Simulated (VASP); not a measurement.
# MgO (Fm-3m) in VASP: further runs

MgO is run at these levels: LDA; tasks: single point.

Program: VASP 6.6.1. These are calculated values, not measurements. Logs are shortened: lines on timing, memory, paths and dates and some standing lists are left out, and cuts for length are marked.

### 1 The cell of the first run

It takes space group Fm-3m (No. 225, cubic). Conventional cell: a = 4.270 Å, b = 4.270 Å, c = 4.270 Å, α = 90.00°, β = 90.00°, γ = 90.00°. Mg (site symmetry m-3m) has 6 O at 2.14 Å within 2.8 Å. O (site symmetry m-3m) has 6 Mg at 2.14 Å within 2.8 Å.

### 2 Single point, LDA

Contents of INCAR:

```
PREC = Accurate
ENCUT = 520
EDIFF = 1E-7
ISMEAR = 0
SIGMA = 0.05
LREAL = F
LASPH = T
NELM = 80
ALGO = Normal
ISIF = 2
LWAVE = F
LCHARG = F
NBANDS = 11
```

Contents of KPOINTS:

```
Automatic mesh
0
Gamma
  6 6 6
```

Contents of POSCAR:

```
MgO
1.0
    0.0000000000      2.1351500000      2.1351500000
    2.1351500000      0.0000000000      2.1351500000
    2.1351500000      2.1351500000      0.0000000000
Mg O
1 1
Direct
    0.0000000000      0.0000000000      0.0000000000
    0.5000000000      0.5000000000      0.5000000000
```

Potentials or basis: VASP PAW LDA potentials, release 64 (Mg, O).

Command:

```
$ cat potpaw_LDA.64/Mg/POTCAR potpaw_LDA.64/O/POTCAR > POTCAR
$ mpirun -np 1 vasp_std > vasp.out
```

OUTCAR:

```text
PREC = Accurate
   ENCUT = 520
   EDIFF = 1E-7
   ISMEAR = 0
   LREAL = F
   LASPH = T
   NELM = 80
   ISIF = 2

 ion  position               nearest neighbor table
   1  0.000  0.000  0.000-   2 2.14   2 2.14   2 2.14   2 2.14   2 2.14   2 2.14
   2  0.500  0.500  0.500-   1 2.14   1 2.14   1 2.14   1 2.14   1 2.14   1 2.14

  LATTYP: Found a face centered cubic cell.
 ALAT       =     4.2703000000

  Lattice vectors:

 A1 = (   0.0000000000,   2.1351500000,   2.1351500000)
 A2 = (   2.1351500000,   0.0000000000,   2.1351500000)
 A3 = (   2.1351500000,   2.1351500000,   0.0000000000)

Analysis of symmetry for initial positions (statically):
[... 33 lines left out ...]
                                     Primitive cell

  volume of cell :      19.4677

  direct lattice vectors                    reciprocal lattice vectors
     0.000000000  2.135150000  2.135150000    -0.234175585  0.234175585  0.234175585
     2.135150000  0.000000000  2.135150000     0.234175585 -0.234175585  0.234175585
     2.135150000  2.135150000  0.000000000     0.234175585  0.234175585 -0.234175585

  length of vectors
     3.019558088  3.019558088  3.019558088     0.405604011  0.405604011  0.405604011

  position of ions in fractional coordinates (direct lattice)
     0.000000000  0.000000000  0.000000000
     0.500000000  0.500000000  0.500000000

  ion indices of the primitive-cell ions
   primitive index   ion index
                 1           1
                 2           2

----------------------------------------------------------------------------------------

 KPOINTS: Automatic mesh

Automatic generation of k-mesh.
 Grid dimensions read from file:
 generate k-points for:    6    6    6

 Generating k-lattice:

  Cartesian coordinates                     Fractional coordinates (reciprocal lattice)
    -0.039029264  0.039029264  0.039029264     0.166666667  0.000000000  0.000000000
     0.039029264 -0.039029264  0.039029264     0.000000000  0.166666667  0.000000000
     0.039029264  0.039029264 -0.039029264     0.000000000  0.000000000  0.166666667

  Length of vectors
     0.067600668  0.067600668  0.067600668

  Shift w.r.t. Gamma in fractional coordinates (k-lattice)
     0.000000000  0.000000000  0.000000000

 Subroutine IBZKPT returns following result:
 ===========================================

 Found     16 irreducible k-points:

 Following reciprocal coordinates:
[... 6 lines left out ...]
  0.333333  0.166667  0.000000     24.000000
[... 8 lines left out ...]
 -0.333333  0.333333  0.166667     24.000000
 -0.333333  0.500000  0.166667     12.000000
[... 24 lines left out ...]
   ISIF   =      2    stress and relaxation
   ISYM   =      2    0-nonsym 1-usesym 2-fastsym
   POTIM  = 0.5000    time-step for ionic-motion
   TEBEG  =    0.0;   TEEND  =   0.0 temperature during run
   PSTRESS=    0.0 pullay stress
   NELECT =       8.0000    total number of electrons
   NUPDOWN=      -1.0000    fix difference up-down
   EMIN   =  10.00;   EMAX   =-10.00  energy-range for DOS
   EFERMI =   0.00;   METHOD = LEGACY
   ISMEAR =     0;   SIGMA  =   0.05  broadening in eV -4-tet -1-fermi 0-gaus
   EFERMI_NEDOS =   21; number of points for ismear=-14 and -15
   IALGO  =     38    algorithm
   IMIX   =      4    mixing-type and parameters
     AMIX     =   0.40;   BMIX     =  1.00
     AMIX_MAG =   1.60;   BMIX_MAG =  1.00
  volume/ion in A,a.u.               =       9.73        65.69
  Fermi-wavevector in a.u.,A,eV,Ry     =   1.217119  2.300022 20.155386  1.481379
  Thomas-Fermi vector in A             =   2.352450
   LORBIT       =      0    0 simple, 1 ext, 2 COOP (PROOUT), +10 PAW based schemes
   GGA     = CA    functional components
   LHFCALC =     F    Hartree Fock is set to
   AEXX    =    0.0000 exact exchange contribution
   IVDW    =     0    specifies the selected vdW correction
   LEPSILON=     F    determine dielectric tensor
   LRPA    =     F    only Hartree local field effects (RPA)
 non-spin polarized calculation
 Gauss-broadening in eV      SIGMA  =   0.05
  energy-cutoff  :      520.00
  volume of cell :       19.47
 maximum number of plane-waves:       544
 NGX is ok and might be reduce to    24
   NGX = 11   NGY = 11   NGZ = 11

 number of electron       8.0000002 magnetization

 Free energy of the ion-electron system (eV)
  ---------------------------------------------------
  ext. energy  EPLUGINS =         0.00000000
  ---------------------------------------------------
  free energy    TOTEN  =       -13.37344084 eV

  energy without entropy =      -13.37344084  energy(sigma->0) =      -13.37344084

 E-fermi :   2.7946     XC(G=0): -11.3944

 val. band max:        2.5756686093   @ k =   0.0000   0.0000   0.0000
 cond. band min:       6.8407072405   @ k =   0.0000   0.0000   0.0000
 fundamental gap:      4.2650386313
 Fermi energy:         2.7946428862

 k-point     1 :       0.0000    0.0000    0.0000
  band No.  band energies     occupation
      1     -14.2160      2.00000
      2       2.5757      2.00000
      3       2.5757      2.00000
      4       2.5757      2.00000
      5       6.8407      0.00000
      6      17.8758      0.00000
      7      17.8758      0.00000
      8      17.8758      0.00000
      9      21.7944      0.00000
     10      23.3871      0.00000
     11      23.3871      0.00000
[... 197 lines left out ...]
 k-point    16 :      -0.3333    0.5000    0.1667
  band No.  band energies     occupation
      1     -12.6742      2.00000
      2      -0.8950      2.00000
      3       0.3908      2.00000
      4       0.9418      2.00000
      5      12.7526      0.00000
      6      13.2452      0.00000
      7      14.4927      0.00000
      8      18.2357      0.00000
      9      21.8458      0.00000
     10      26.3458      0.00000
     11      27.7919      0.00000

------------------------ aborting loop because EDIFF is reached ----------------------------------------

  FORCE on cell =-STRESS in cart. coord.  units (eV):
  Direction    XX          YY          ZZ          XY          YZ          ZX
  --------------------------------------------------------------------------------------
  -------------------------------------------------------------------------------------
  Total       -1.6104053     -1.6104053     -1.6104053      0.0000000      0.0000000      0.0000000
  in kB     -132.5350093   -132.5350093   -132.5350093      0.0000000      0.0000000      0.0000000
  external PRESSURE =    -132.5350093 kB  Pullay stress =       0.0000000 kB

 VOLUME and BASIS-vectors are now :
 -----------------------------------------------------------------------------
  energy-cutoff  :      520.00
  volume of cell :       19.47
      direct lattice vectors                 reciprocal lattice vectors
     0.000000000  2.135150000  2.135150000    -0.234175585  0.234175585  0.234175585
     2.135150000  0.000000000  2.135150000     0.234175585 -0.234175585  0.234175585
     2.135150000  2.135150000  0.000000000     0.234175585  0.234175585 -0.234175585

 POSITION                                       TOTAL-FORCE (eV/Angst)
 -----------------------------------------------------------------------------------
      0.00000      0.00000      0.00000        -0.000000     -0.000000     -0.000000
      2.13515      2.13515      2.13515         0.000000      0.000000      0.000000
 -----------------------------------------------------------------------------------
    total drift:                               -0.000000     -0.000000      0.000000

  FREE ENERGIE OF THE ION-ELECTRON SYSTEM (eV)
  ---------------------------------------------------
  free  energy   TOTEN  =       -13.3734408354 eV

  energy  without entropy=      -13.3734408354  energy(sigma->0) =      -13.37344084
```

OSZICAR:

```text
N       E                     dE             d eps       ncg     rms          rms(c)
DAV:   1     0.109450896491E+02    0.10945E+02   -0.42298E+03   408   0.631E+02
DAV:   2    -0.144595754483E+02   -0.25405E+02   -0.23131E+02   432   0.129E+02
DAV:   3    -0.149360056626E+02   -0.47643E+00   -0.47615E+00   430   0.156E+01
DAV:   4    -0.149369318512E+02   -0.92619E-03   -0.92617E-03   373   0.818E-01
DAV:   5    -0.149369346121E+02   -0.27609E-05   -0.27609E-05   415   0.424E-02    0.700E+00
DAV:   6    -0.134418137125E+02    0.14951E+01   -0.90736E+00   361   0.160E+01    0.233E+00
DAV:   7    -0.133989567402E+02    0.42857E-01   -0.82900E-02   385   0.239E+00    0.130E+00
DAV:   8    -0.133740211699E+02    0.24936E-01   -0.36788E-02   370   0.189E+00    0.246E-01
DAV:   9    -0.133736193577E+02    0.40181E-03   -0.40668E-04   397   0.153E-01    0.148E-01
DAV:  10    -0.133734412805E+02    0.17808E-03   -0.41212E-04   373   0.174E-01    0.618E-03
DAV:  11    -0.133734408130E+02    0.46744E-06   -0.46229E-06   406   0.114E-02    0.266E-03
DAV:  12    -0.133734408354E+02   -0.22424E-07   -0.51442E-08   304   0.183E-03
   1 F= -.13373441E+02 E0= -.13373441E+02  d E =-.183372E-11
```

stdout:

```text
POSCAR found type information on POSCAR MgO
 POSCAR found :  2 types and       2 ions
 scaLAPACK will be used
 LDA part: xc-table for (Slater(with rela. corr.)+CA(PZ))
 , standard interpolation
 POSCAR, INCAR and KPOINTS ok, starting setup
 FFT: planning ... GRIDC
 FFT: planning ... GRID_SOFT
 FFT: planning ... GRID
 WAVECAR not read
 entering main loop
```

It took 2.2 s on 1 thread of AMD EPYC 9R45 (Zen 5), shared host; peak memory 0.1 GiB.

What came out:

* Free energy: -13.3734 eV
* Pressure: -13.3 GPa
* Band gap on the k mesh: 4.26 eV, direct

Caveat: the k points lie up to 0.42 Å⁻¹ apart.

### 3 Single point, LDA

Contents of INCAR:

```
PREC = Accurate
ENCUT = 600
EDIFF = 1E-6
ISMEAR = 0
SIGMA = 0.05
LREAL = F
LASPH = T
NELM = 120
ALGO = Normal
ISIF = 2
LWAVE = F
LCHARG = F
NBANDS = 15
GGA_COMPAT = F
```

KPOINTS is that of step 2.

POSCAR is that of step 2.

Potentials or basis: VASP PAW LDA potentials, release 64 (Mg_sv, O).

Command:

```
$ cat potpaw_LDA.64/Mg_sv/POTCAR potpaw_LDA.64/O/POTCAR > POTCAR
$ mpirun -np 1 vasp_std > vasp.out
```

OUTCAR:

```text
PREC = Accurate
   ENCUT = 600
   EDIFF = 1E-6
   ISMEAR = 0
   LREAL = F
   LASPH = T
   NELM = 120
   ISIF = 2

 ion  position               nearest neighbor table
   1  0.000  0.000  0.000-
   2  0.500  0.500  0.500-

  LATTYP: Found a face centered cubic cell.
 ALAT       =     4.2703000000

  Lattice vectors:

 A1 = (   0.0000000000,   2.1351500000,   2.1351500000)
 A2 = (   2.1351500000,   0.0000000000,   2.1351500000)
 A3 = (   2.1351500000,   2.1351500000,   0.0000000000)

Analysis of symmetry for initial positions (statically):
[... 33 lines left out ...]
                                     Primitive cell

  volume of cell :      19.4677

  direct lattice vectors                    reciprocal lattice vectors
     0.000000000  2.135150000  2.135150000    -0.234175585  0.234175585  0.234175585
     2.135150000  0.000000000  2.135150000     0.234175585 -0.234175585  0.234175585
     2.135150000  2.135150000  0.000000000     0.234175585  0.234175585 -0.234175585

  length of vectors
     3.019558088  3.019558088  3.019558088     0.405604011  0.405604011  0.405604011

  position of ions in fractional coordinates (direct lattice)
     0.000000000  0.000000000  0.000000000
     0.500000000  0.500000000  0.500000000

  ion indices of the primitive-cell ions
   primitive index   ion index
                 1           1
                 2           2

----------------------------------------------------------------------------------------

 KPOINTS: Automatic mesh

Automatic generation of k-mesh.
 Grid dimensions read from file:
 generate k-points for:    6    6    6

 Generating k-lattice:

  Cartesian coordinates                     Fractional coordinates (reciprocal lattice)
    -0.039029264  0.039029264  0.039029264     0.166666667  0.000000000  0.000000000
     0.039029264 -0.039029264  0.039029264     0.000000000  0.166666667  0.000000000
[... 74 lines left out ...]
   GGA     = CA    functional components
   LHFCALC =     F    Hartree Fock is set to
   AEXX    =    0.0000 exact exchange contribution
   IVDW    =     0    specifies the selected vdW correction
   LEPSILON=     F    determine dielectric tensor
   LRPA    =     F    only Hartree local field effects (RPA)
 non-spin polarized calculation
 Gauss-broadening in eV      SIGMA  =   0.05
  energy-cutoff  :      600.00
  volume of cell :       19.47
 maximum number of plane-waves:       656
   NGX = 13   NGY = 13   NGZ = 13

 number of electron      16.0000030 magnetization

 Free energy of the ion-electron system (eV)
  ---------------------------------------------------
  ext. energy  EPLUGINS =         0.00000000
  ---------------------------------------------------
  free energy    TOTEN  =       -13.19904191 eV

  energy without entropy =      -13.19904191  energy(sigma->0) =      -13.19904191

 E-fermi :   2.7321     XC(G=0): -11.7222

 val. band max:        2.2964291896   @ k =   0.0000   0.0000   0.0000
 cond. band min:       6.5871807480   @ k =   0.0000   0.0000   0.0000
 fundamental gap:      4.2907515584
 Fermi energy:         2.7321486393

 k-point     1 :       0.0000    0.0000    0.0000
  band No.  band energies     occupation
      1     -69.1808      2.00000
      2     -36.6521      2.00000
      3     -36.6521      2.00000
      4     -36.6521      2.00000
      5     -14.4820      2.00000
      6       2.2964      2.00000
      7       2.2964      2.00000
      8       2.2964      2.00000
      9       6.5872      0.00000
     10      17.5945      0.00000
     11      17.5945      0.00000
     12      17.5945      0.00000
     13      21.5140      0.00000
     14      23.1015      0.00000
[... 257 lines left out ...]
      2     -36.7079      2.00000
      3     -36.6880      2.00000
      4     -36.6794      2.00000
      5     -12.9472      2.00000
      6      -1.1525      2.00000
      7       0.1238      2.00000
      8       0.6673      2.00000
      9      12.4729      0.00000
     10      13.0247      0.00000
     11      14.2142      0.00000
     12      17.9707      0.00000
     13      21.5767      0.00000
     14      26.0679      0.00000
     15      27.5105      0.00000

------------------------ aborting loop because EDIFF is reached ----------------------------------------

  FORCE on cell =-STRESS in cart. coord.  units (eV):
  Direction    XX          YY          ZZ          XY          YZ          ZX
  --------------------------------------------------------------------------------------
  -------------------------------------------------------------------------------------
  Total       -1.3917414     -1.3917414     -1.3917414      0.0000000      0.0000000      0.0000000
  in kB     -114.5391512   -114.5391512   -114.5391512      0.0000000      0.0000000      0.0000000
  external PRESSURE =    -114.5391512 kB  Pullay stress =       0.0000000 kB

 VOLUME and BASIS-vectors are now :
 -----------------------------------------------------------------------------
  energy-cutoff  :      600.00
  volume of cell :       19.47
      direct lattice vectors                 reciprocal lattice vectors
     0.000000000  2.135150000  2.135150000    -0.234175585  0.234175585  0.234175585
     2.135150000  0.000000000  2.135150000     0.234175585 -0.234175585  0.234175585
     2.135150000  2.135150000  0.000000000     0.234175585  0.234175585 -0.234175585

 POSITION                                       TOTAL-FORCE (eV/Angst)
 -----------------------------------------------------------------------------------
      0.00000      0.00000      0.00000         0.000000     -0.000000      0.000000
      2.13515      2.13515      2.13515        -0.000000      0.000000     -0.000000
 -----------------------------------------------------------------------------------
    total drift:                                0.000000     -0.000000     -0.000000

  FREE ENERGIE OF THE ION-ELECTRON SYSTEM (eV)
  ---------------------------------------------------
  free  energy   TOTEN  =       -13.1990419147 eV

  energy  without entropy=      -13.1990419147  energy(sigma->0) =      -13.19904191
```

OSZICAR:

```text
N       E                     dE             d eps       ncg     rms          rms(c)
DAV:   1     0.134628524083E+03    0.13463E+03   -0.11217E+04   480   0.141E+03
DAV:   2    -0.102766419975E+02   -0.14491E+03   -0.13833E+03   564   0.374E+02
DAV:   3    -0.147504579116E+02   -0.44738E+01   -0.44595E+01   621   0.678E+01
DAV:   4    -0.147950847396E+02   -0.44627E-01   -0.44621E-01   529   0.710E+00
DAV:   5    -0.147957252162E+02   -0.64048E-03   -0.64047E-03   648   0.706E-01    0.843E+00
DAV:   6    -0.132673903358E+02    0.15283E+01   -0.24976E+00   508   0.147E+01    0.287E+00
DAV:   7    -0.132283718137E+02    0.39019E-01   -0.13103E-01   564   0.299E+00    0.169E+00
DAV:   8    -0.132000420956E+02    0.28330E-01   -0.45778E-02   606   0.200E+00    0.325E-01
DAV:   9    -0.131990050155E+02    0.10371E-02   -0.32850E-03   550   0.493E-01    0.802E-02
DAV:  10    -0.131990564216E+02   -0.51406E-04   -0.17130E-04   599   0.162E-01    0.485E-02
DAV:  11    -0.131990420248E+02    0.14397E-04   -0.25632E-05   543   0.567E-02    0.372E-03
DAV:  12    -0.131990419147E+02    0.11006E-06   -0.39521E-07   373   0.972E-03
   1 F= -.13199042E+02 E0= -.13199042E+02  d E =-.409701E-36
```

stdout:

```text
POSCAR found type information on POSCAR MgO
 POSCAR found :  2 types and       2 ions
 scaLAPACK will be used
 LDA part: xc-table for (Slater(with rela. corr.)+CA(PZ))
 , standard interpolation
 POSCAR, INCAR and KPOINTS ok, starting setup
 FFT: planning ... GRIDC
 FFT: planning ... GRID_SOFT
 FFT: planning ... GRID
 WAVECAR not read
 entering main loop
```

It took 3.6 s on 1 thread of Intel Xeon Platinum 8559C (Emerald Rapids), shared host; peak memory 0.12 GiB.

Results:

| Property | Result |
| --- | --- |
| Free energy | -13.1990 eV |
| Pressure | -11.5 GPa |
| Band gap on the k mesh | 4.29 eV, direct |

Levels at points of the mesh, in eV from the valence-band top:
```
           k point  band 6  band 7  band 8  band 9  band 10  band 11
(0.00, 0.00, 0.00)    0.00    0.00    0.00    4.29    15.30    15.30
(0.50, 0.00, 0.00)   -4.51   -0.62   -0.62    7.48    11.96    15.59
(0.50, 0.50, 0.00)   -3.96   -1.31   -1.31    8.85     9.32    12.47
```

Caveat: the k points lie up to 0.42 Å⁻¹ apart; the cutoff is under 1.25 times the usual one of these potentials, so pressure, stress and relaxed cells hold a basis-set (Pulay) error. As with any semilocal functional, this LDA gap is likely too small.

Refining the calculation:

There is a fault in the input of one of the VASP runs behind these results (MgO, LDA, 6×6×6 mesh, Mg_sv). ENCUT = 600 eV leaves little margin over the default cutoff (ENMAX) of the Mg_sv potential. An incomplete basis shows most in the stress, where it acts as a false pressure (Pulay stress), and so also in a relaxed cell. The usual choice for stresses is about 1.3 times the largest ENMAX.

So the calculation was run again with this line in the INCAR, and nothing else changed:

```
ENCUT = 650
```

|  | first run | second run |
| --- | --- | --- |
| pressure (GPa) | -11.45 | -11.79 |
| gap on the k mesh (eV) | 4.29 | 4.29 |

With the change the pressure falls by 0.34 GPa. As far as this setting goes, the second run's values are the better ones. The other settings and the input cell are as before, and weren't tested.

Both runs used VASP 6.6.1, the later one in a build with local bug fixes that don't change this comparison. The second took 3.7 s on one core of an Intel Xeon 6975P-C, on a shared host.
